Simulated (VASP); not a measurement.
Input of a VASP 6.6.1 run:

Contents of INCAR:

```
SYSTEM = Si7P
PREC     = Accurate       ! precision mode
ENCUT    = 500            ! plane-wave cutoff, eV
EDIFF    = 1E-7           ! SCF threshold, eV
ISMEAR   = 0              ! smearing method
SIGMA    = 0.2            ! smearing width, eV
LREAL    = .FALSE.        ! projectors in reciprocal space
LASPH    = .TRUE.         ! aspherical terms in the spheres
NELM     = 120            ! most SCF steps
ALGO     = Normal         ! electronic algorithm
ISIF     = 3              ! what is computed and relaxed
LWAVE    = .FALSE.        ! write WAVECAR
LCHARG   = .FALSE.        ! write CHGCAR
GGA      = PE             ! functional
IBRION   = 2              ! ionic algorithm
NSW      = 36             ! ionic steps
EDIFFG   = -0.08          ! ionic threshold
GGA_COMPAT= .FALSE.      
NELMIN   = 4
```

Contents of KPOINTS:

```
Automatic mesh
0
G
  4 4 4
  0 0 0
```

The input POSCAR:

```
Si7P
1.0
    0.0000000000      3.9159218200      3.9159218200
    3.9159218200      0.0000000000      3.9159218200
    3.9159218200      3.9159218200      0.0000000000
Si P
7 1
Direct
    0.0000000000      0.0000000000      0.0000000000
    0.0000000000      0.5000000000      0.0000000000
    0.5000000000      0.0000000000      0.0000000000
    0.0000000000      0.5000000000      0.5000000000
    0.5000000000      0.0000000000      0.5000000000
    0.0000000000      0.0000000000      0.5000000000
    0.5000000000      0.5000000000      0.0000000000
    0.5000000000      0.5000000000      0.5000000000
```

Potentials or basis: VASP PAW PBE potentials, release 64 (Si, P).

Command:

```sh
$ cat potpaw_PBE.64/Si/POTCAR potpaw_PBE.64/P/POTCAR > POTCAR
$ mpirun -np 1 vasp_std > vasp.out
```

**Question.** Estimate the space group after relaxing (to 0.1 Å).

**Answer.** Fm-3m (No. 225).

**Question.** Predict the relaxed volume.

**Answer.** 14.65 Å³/atom.

**Question.** Estimate the relaxed cell.

**Answer.** a = 5.493 Å, b = 5.493 Å, c = 5.493 Å, α = 60.00°, β = 60.00°, γ = 60.00°.

Final structure:
```xyz
8
Lattice="0.0000 3.8841 3.8841 3.8841 0.0000 3.8841 3.8841 3.8841 0.0000" Properties=species:S:1:pos:R:3 pbc="T T T"
Si    3.8841    0.0000    3.8841
Si    5.8261    3.8841    1.9420
Si    3.8841    5.8261    1.9420
Si    3.8841    1.9420    1.9420
Si    1.9420    3.8841    1.9420
Si    1.9420    5.8261    3.8841
Si    1.9420    1.9420    3.8841
P     3.8841    3.8841    3.8841
```

Caveat: the highest band isn't always empty, so the run may have too few bands.

Timing: the PBE cell relaxation behind this (8 atoms in its input) took 38 s of wall time on one MPI rank of Intel Xeon 8481C. The host was shared with other jobs, which can slow a run.

Checking the settings:

There is a warning in the output of the VASP run above:

```
Your highest band is occupied at some k-points! Unless you are
performing a calculation for an insulator or semiconductor, without
unoccupied bands, you have included TOO FEW BANDS!! Please increase
the parameter NBANDS in file INCAR to ensure that the highest band
is unoccupied at all k-points. It is always recommended to include
a few unoccupied bands to accelerate the convergence of
molecular-dynamics runs (even for insulators or semiconductors),
since the presence of unoccupied bands improves wavefunction
prediction and helps to suppress 'band-crossings'.
```

With 21 bands the highest one wasn't always empty. A run without an empty band can't tell whether further states should be occupied, and if they should, its results are off.

So the calculation was run again with this line in the INCAR, and nothing else changed:

```
NBANDS = 30
```

The warning no longer appears.

|  | first run | second run |
| --- | --- | --- |
| relaxed volume per atom (Å³) | 14.65 | 14.66 |
| relaxed length of the first cell vector (Å) | 5.493 | 5.494 |

Here the values hardly move, which could only be known by checking.

Both runs used VASP 6.6.1, the later one in a build with local bug fixes. The second took 32 s on one core of an Intel Xeon 6975P-C, on a shared host.
